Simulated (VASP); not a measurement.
# Ga3BiO4 (P1) in VASP: relaxation of cell and atoms with PBE

Aim: the relaxation of cell and atoms of Ga3BiO4 with PBE.

Program: VASP 6.6.1. These are calculated values, not measurements. Logs are shortened: lines on timing, memory, paths and dates and some standing lists are left out, and cuts for length are marked.

### Step 1. The crystal as given

The typed cell holds 8 atoms: a = 7.037 Å, b = 7.136 Å, c = 7.146 Å, α = 144.44°, β = 144.49°, γ = 51.19°.

The cell was built by a generator and needn't be a form met in nature.

### Step 2. Relaxation of cell and atoms, PBE

File INCAR:

```
SYSTEM = Ga3BiO4
  ALGO = Fast
  EDIFF = 1E-5
  EDIFFG = -0.03
  ENCUT = 520
  GGA = PE
  IBRION = 2
  ISIF = 3
  ISMEAR = 0
  ISYM = 0
  KPAR = 8
  LASPH = .True.
  LCHARG = .False.
  LREAL = Auto
  LWAVE = .False.
  NELM = 80
  NSW = 110
  PREC = Normal
  SIGMA = 0.15
```

File KPOINTS:

```
k-points
0
Gamma
  7 7 7
  0 0 0
```

File POSCAR:

```
Ga3BiO4
1.0
   -2.1747904200      2.0741920600      6.3629668000
    2.1728368600     -2.2381664800      6.4180134700
    2.1886440900      2.2520201500     -6.4186771900
Ga Bi O
3 1 4
Direct
    0.2333957500      0.7486904700      0.4844818500
    0.7310107700      0.2376793600      0.4786880300
    0.9991513000      0.9980138000      0.0014288000
    0.5023634600      0.4883144600      0.9961082500
    0.0898354800      0.0831170000      0.5001639600
    0.4289877500      0.9031511200      0.9986098100
    0.5855661900      0.5780972100      0.4978687600
    0.8935670000      0.3976881500      0.9802336800
```

Potentials or basis: VASP PAW PBE potentials, release 64 (Ga_d, Bi_d, O).

Command:

```sh
$ cat potpaw_PBE.64/Ga_d/POTCAR potpaw_PBE.64/Bi_d/POTCAR potpaw_PBE.64/O/POTCAR > POTCAR
$ mpirun -np 8 vasp_std > vasp.out
```

OUTCAR:

```text
SYSTEM = Ga3BiO4
   EDIFF = 1E-5
   EDIFFG = -0.03
   ENCUT = 520
   GGA = PE
   IBRION = 2
   ISIF = 3
   ISMEAR = 0
   ISYM = 0
   LASPH = .True.
   LREAL = Auto
   NELM = 80
   NSW = 110
   PREC = Normal

 ion  position               nearest neighbor table
   1  0.233  0.749  0.484-   5 1.86   7 1.91   6 1.92   8 1.94
   2  0.731  0.238  0.479-   6 1.77   7 1.88   8 1.94   5 1.94
   3  0.999  0.998  0.001-   4 3.02   4 3.07   4 3.10   4 3.10
   4  0.502  0.488  0.996-   8 2.48   5 2.54   7 2.63   6 2.65   3 3.02   3 3.07   3 3.10   3 3.10

   5  0.090  0.083  0.500-   1 1.86   2 1.94   4 2.54
   6  0.429  0.903  0.999-   2 1.77   1 1.92   4 2.65
   7  0.586  0.578  0.498-   2 1.88   1 1.91   4 2.63
   8  0.894  0.398  0.980-   2 1.94   1 1.94   4 2.48

IMPORTANT INFORMATION: All symmetrisations will be switched off!
NOSYMM: (Re-)initialisation of all symmetry stuff for point group C_1.

----------------------------------------------------------------------------------------

                                     Primitive cell

  volume of cell :     120.5590

  direct lattice vectors                    reciprocal lattice vectors
    -2.174790420  2.074192060  6.362966800    -0.000725184  0.232197313  0.081220140
     2.172836860 -2.238166480  6.418013470     0.229290962  0.000273791  0.078279819
     2.188644090  2.252020150 -6.418677190     0.228548362  0.230455738  0.002991580

  length of vectors
     7.036997412  7.135930641  7.145710222     0.245993555  0.242285267  0.324581501

  position of ions in fractional coordinates (direct lattice)
     0.233395750  0.748690470  0.484481850
     0.731010770  0.237679360  0.478688030
     0.999151300  0.998013800  0.001428800
     0.502363460  0.488314460  0.996108250
     0.089835480  0.083117000  0.500163960
     0.428987750  0.903151120  0.998609810
     0.585566190  0.578097210  0.497868760
     0.893567000  0.397688150  0.980233680

  ion indices of the primitive-cell ions
   primitive index   ion index
                 1           1
                 2           2
                 3           3
                 4           4
                 5           5
                 6           6
                 7           7
                 8           8

----------------------------------------------------------------------------------------

 KPOINTS: k-points

Automatic generation of k-mesh.
 Grid dimensions read from file:
 generate k-points for:    7    7    7

 Generating k-lattice:

  Cartesian coordinates                     Fractional coordinates (reciprocal lattice)
    -0.000103598  0.033171045  0.011602877     0.142857143  0.000000000  0.000000000
     0.032755852  0.000039113  0.011182831     0.000000000  0.142857143  0.000000000
     0.032649766  0.032922248  0.000427369     0.000000000 -0.000000000  0.142857143

  Length of vectors
     0.035141936  0.034612181  0.046368786

  Shift w.r.t. Gamma in fractional coordinates (k-lattice)
     0.000000000  0.000000000  0.000000000

 Subroutine IBZKPT returns following result:
 ===========================================

 Found    172 irreducible k-points:

 Following reciprocal coordinates:
            Coordinates               Weight
  0.000000  0.000000  0.000000      1.000000
  0.142857  0.000000 -0.000000      2.000000
  0.285714  0.000000 -0.000000      2.000000
  0.428571  0.000000 -0.000000      2.000000
  0.000000  0.142857 -0.000000      2.000000
  0.142857  0.142857 -0.000000      2.000000
[... 16 lines left out ...]
 -0.428571  0.428571 -0.000000      2.000000
 -0.285714  0.428571 -0.000000      2.000000
 [... further k-points ...]
   k-points           NKPTS =    172   k-points in BZ     NKDIM =    172   number of bands    NBANDS=     46
   number of dos      NEDOS =    301   number of ions     NIONS =      8
   total plane-waves  NPLWV =  64000
   dimension x,y,z NGX =    40 NGY =   40 NGZ =   40
   dimension x,y,z NGXF=    80 NGYF=   80 NGZF=   80
   ions per type =               3   1   4
   NGX,Y,Z   is equivalent  to a cutoff of   9.45,  9.32,  9.31 a.u.
   NGXF,Y,Z  is equivalent  to a cutoff of  18.90, 18.64, 18.61 a.u.
 SYSTEM =  Ga3BiO4
   PREC   = normal    normal or accurate (medium, high low for compatibility)
   ISTART =      0    job   : 0-new  1-cont  2-samecut
   ICHARG =      2    charge: 1-file 2-atom 10-const
   ISPIN  =      1    spin polarized calculation?
   LNONCOLLINEAR =      F non collinear calculations
   LSORBIT =      F    spin-orbit coupling
   LASPH  =      T    aspherical Exc in radial PAW
   ENCUT  =  520.0 eV  38.22 Ry    6.18 a.u.  13.08 13.27 13.29*2*pi/ulx,y,z
   NELM   =     80;   NELMIN=  2; NELMDL= -5     # of ELM steps
   EDIFF  = 0.1E-04   stopping-criterion for ELM
   LREAL  =      T    real-space projection
   EDIFFG = -.3E-01   stopping-criterion for IOM
   NSW    =    110    number of steps for IOM
   IBRION =      2    ionic relax: 0-MD 1-quasi-New 2-CG
   NFREE  =      1    steps in history (QN), initial steepest desc. (CG)
   ISIF   =      3    stress and relaxation
   ISYM   =      0    0-nonsym 1-usesym 2-fastsym
   POTIM  = 0.5000    time-step for ionic-motion
   TEBEG  =    0.0;   TEEND  =   0.0 temperature during run
   PSTRESS=    0.0 pullay stress
   NELECT =      78.0000    total number of electrons
   NUPDOWN=      -1.0000    fix difference up-down
   EMIN   =  10.00;   EMAX   =-10.00  energy-range for DOS
   EFERMI =   0.00;   METHOD = LEGACY
   ISMEAR =     0;   SIGMA  =   0.15  broadening in eV -4-tet -1-fermi 0-gaus
   EFERMI_NEDOS =   21; number of points for ismear=-14 and -15
   IALGO  =     68    algorithm
   IMIX   =      4    mixing-type and parameters
     AMIX     =   0.40;   BMIX     =  1.00
     AMIX_MAG =   1.60;   BMIX_MAG =  1.00
  volume/ion in A,a.u.               =      15.07       101.70
  Fermi-wavevector in a.u.,A,eV,Ry     =   1.415923  2.675707 27.277493  2.004839
  Thomas-Fermi vector in A             =   2.537311
   LORBIT       =      0    0 simple, 1 ext, 2 COOP (PROOUT), +10 PAW based schemes
   GGA     = PE    functional components
   LHFCALC =     F    Hartree Fock is set to
   AEXX    =    0.0000 exact exchange contribution
   IVDW    =     0    specifies the selected vdW correction
   LEPSILON=     F    determine dielectric tensor
   LRPA    =     F    only Hartree local field effects (RPA)
 conjugate gradient relaxation of ions
 non-spin polarized calculation
 RMM-DIIS sequential band-by-band and
 Gauss-broadening in eV      SIGMA  =   0.15
  energy-cutoff  :      520.00
  volume of cell :      120.56
 maximum number of plane-waves:      3272
   NGX = 27   NGY = 27   NGZ = 27

--------------------------------------- Ionic step        1  -------------------------------------------

 number of electron      78.0000007 magnetization

 Free energy of the ion-electron system (eV)
  ---------------------------------------------------
  ext. energy  EPLUGINS =         0.00000000
  ---------------------------------------------------
  free energy    TOTEN  =       -42.18304936 eV

  energy without entropy =      -42.16063874  energy(sigma->0) =      -42.17184405

------------------------ aborting loop because EDIFF is reached ----------------------------------------

  FORCE on cell =-STRESS in cart. coord.  units (eV):
  Direction    XX          YY          ZZ          XY          YZ          ZX
  --------------------------------------------------------------------------------------
  -------------------------------------------------------------------------------------
  Total       -0.1224312     -0.4664478     -0.0245698      0.0784031      0.9060963      1.4539623
  in kB       -1.6270575     -6.1988884     -0.3265226      1.0419437     12.0416269     19.3225283
  external PRESSURE =      -2.7174895 kB  Pullay stress =       0.0000000 kB
[... 107 lines left out ...]
  FREE ENERGIE OF THE ION-ELECTRON SYSTEM (eV)
  ---------------------------------------------------
  free  energy   TOTEN  =       -42.3280319681 eV

  energy  without entropy=      -42.3063923231  energy(sigma->0) =      -42.31721215

[... ionic steps 4 to 23 ...]

--------------------------------------- Ionic step       24  -------------------------------------------

 number of electron      78.0000041 magnetization

------------------------ aborting loop because EDIFF is reached ----------------------------------------

  FORCE on cell =-STRESS in cart. coord.  units (eV):
  Direction    XX          YY          ZZ          XY          YZ          ZX
  --------------------------------------------------------------------------------------
  -------------------------------------------------------------------------------------
  Total        0.0640039      0.0621013     -0.0055686     -0.0005644     -0.0533794      0.0381636
  in kB        0.8489619      0.8237245     -0.0738633     -0.0074863     -0.7080352      0.5062105
  external PRESSURE =       0.5329410 kB  Pullay stress =       0.0000000 kB
[... 69 lines left out ...]
  energy  without entropy=      -42.3668901360  energy(sigma->0) =      -42.37740163

--------------------------------------- Ionic step       26  -------------------------------------------

 number of electron      78.0000041 magnetization

 Free energy of the ion-electron system (eV)
  ---------------------------------------------------
  ext. energy  EPLUGINS =         0.00000000
  ---------------------------------------------------
  free energy    TOTEN  =       -42.38814400 eV

  energy without entropy =      -42.36709790  energy(sigma->0) =      -42.37762095

 E-fermi :   5.0717     XC(G=0): -10.5469

 val. band max:        5.0662031388   @ k =  -0.2857   0.4286   0.1429
 cond. band min:       5.0736909725   @ k =  -0.4286   0.2857   0.2857
 fundamental gap:      0.0074878337
 Fermi energy:         5.0716925534

 k-point     1 :       0.0000    0.0000    0.0000
  band No.  band energies     occupation
      1     -18.0479      2.00000
      2     -18.0166      2.00000
      3     -18.0143      2.00000
      4     -17.9325      2.00000
      5     -17.9268      2.00000
      6     -14.4027      2.00000
[... 1165 lines left out ...]
     45      11.4431      0.00000
     46      12.0870      0.00000

 [... further k-points ...]

------------------------ aborting loop because EDIFF is reached ----------------------------------------

  FORCE on cell =-STRESS in cart. coord.  units (eV):
  Direction    XX          YY          ZZ          XY          YZ          ZX
  --------------------------------------------------------------------------------------
  -------------------------------------------------------------------------------------
  Total       -0.0000694      0.0005352     -0.0651906     -0.0009623     -0.0607814      0.0658780
  in kB       -0.0009197      0.0070940     -0.8640445     -0.0127541     -0.8056050      0.8731561
  external PRESSURE =      -0.2859567 kB  Pullay stress =       0.0000000 kB
[... 23 lines left out ...]
  FREE ENERGIE OF THE ION-ELECTRON SYSTEM (eV)
  ---------------------------------------------------
  free  energy   TOTEN  =       -42.3881439999 eV

  energy  without entropy=      -42.3670979029  energy(sigma->0) =      -42.37762095

 reached required accuracy - stopping structural energy minimisation
```

Run time: 24 min. Hardware: 8 MPI ranks of AMD EPYC 9R45 (Zen 5), shared host; peak memory 0.67 GiB.

What came out:

* Free energy: -42.3881 eV
* Relaxed volume: 15.11 Å³/atom
* Relaxed cell: a = 7.069 Å, b = 7.133 Å, c = 7.098 Å, α = 144.35°, β = 144.37°, γ = 51.27°
* Space group after relaxing (to 0.05 Å): Cm (No. 8)
* Energy gained by relaxing: 25.6 meV/atom
* Ionic steps: 26
* Pressure after relaxing: 0.0 GPa
* Largest force after relaxing: 0.029 eV/Å
* Band gap on the k mesh: none (metal or under the smearing width)

Forces in eV/Å, atoms in the order of the input:
```
Ga   0.021  0.001 -0.001
Ga   0.006 -0.010 -0.002
Ga   0.003  0.004 -0.006
Bi  -0.016  0.019  0.001
O   -0.015 -0.008  0.000
O    0.009 -0.018 -0.021
O    0.003  0.003  0.014
O   -0.010  0.010  0.014
```

Step by step:
```tsv
step	energy change (eV)	largest force (eV/Å)	pressure (GPa)	volume (Å³)
1	0.0000	1.7822	-0.27	120.56
2	-0.1079	1.1387	0.37	120.10
3	-0.1450	0.7262	-0.20	120.27
4	-0.1808	0.2678	0.58	119.91
5	-0.1825	0.3671	0.81	119.82
6	-0.1973	0.1709	-0.12	120.96
7	-0.1976	0.1750	-0.27	121.11
8	-0.2011	0.1210	-0.14	120.94
9	-0.2012	0.1342	-0.09	120.91
10	-0.2028	0.0587	0.02	120.70
11	-0.2028	0.0599	0.12	120.66
12	-0.2034	0.0391	-0.01	120.80
13	-0.2035	0.0454	-0.10	120.84
14	-0.2040	0.0308	0.02	120.77
15	-0.2041	0.0318	0.04	120.76
16	-0.2042	0.0380	0.08	120.72
17	-0.2043	0.0639	0.18	120.66
18	-0.2043	0.0435	0.11	120.70
19	-0.2043	0.0530	0.13	120.68
20	-0.2046	0.0403	0.12	120.72
21	-0.2046	0.0371	0.10	120.73
22	-0.2048	0.0351	0.14	120.76
23	-0.2049	0.0441	0.07	120.82
24	-0.2048	0.0437	0.05	120.79
25	-0.2049	0.0426	0.07	120.81
26	-0.2051	0.0291	-0.03	120.88
```

Final structure:
```
Ga Bi O
1.0
    -2.14940    2.14367    6.38444
     2.20636   -2.19037    6.41991
     2.14982    2.19084   -6.40047
Ga Bi O
3 1 4
Direct
  0.24486 0.74269 0.49224
  0.74432 0.24204 0.49131
  0.99831 0.98780 0.99239
  0.49904 0.48873 0.99207
  0.08822 0.08269 0.50697
  0.41511 0.90363 0.99223
  0.57380 0.56796 0.47801
  0.90022 0.41921 0.99237
```

Caveat: spin-orbit coupling is left out, which moves the levels of the heavy elements.

The «fundamental gap» in VASP's log is the distance between the sampled levels on either side of the Fermi energy, which even a metal has on a finite mesh.

A closer look at the VASP input:

The output of the VASP run above holds a warning:

```
You have a (more or less) 'small supercell' and for smaller cells
it is recommended to use the reciprocal-space projection scheme!
The real-space optimization is not efficient for small cells and it
is also less accurate ...
Therefore, set LREAL=.FALSE. in the INCAR file.
```

LREAL = Auto evaluates the projectors on a real-space grid. That approximation is meant to save time in large cells, and LREAL = .FALSE. avoids its error.

So the calculation was run again with this line in the INCAR, all else as before:

```
LREAL = .FALSE.
```

The warning no longer appears.

|  | first run | second run |
| --- | --- | --- |
| energy per atom, σ → 0 (eV) | -5.2972 | -5.2972 |
| relaxed volume per atom (Å³) | 15.11 | 15.10 |
| relaxed length of the first cell vector (Å) | 7.069 | 7.077 |
| relaxed length of the second cell vector (Å) | 7.133 | 7.121 |
| relaxed length of the third cell vector (Å) | 7.098 | 7.109 |

Here the values hardly move, which could only be known by checking.

Both runs used VASP 6.6.1, the later one in a build with local bug fixes. The second took 90 min on one core of an Intel Xeon 6975P-C, on a shared host.
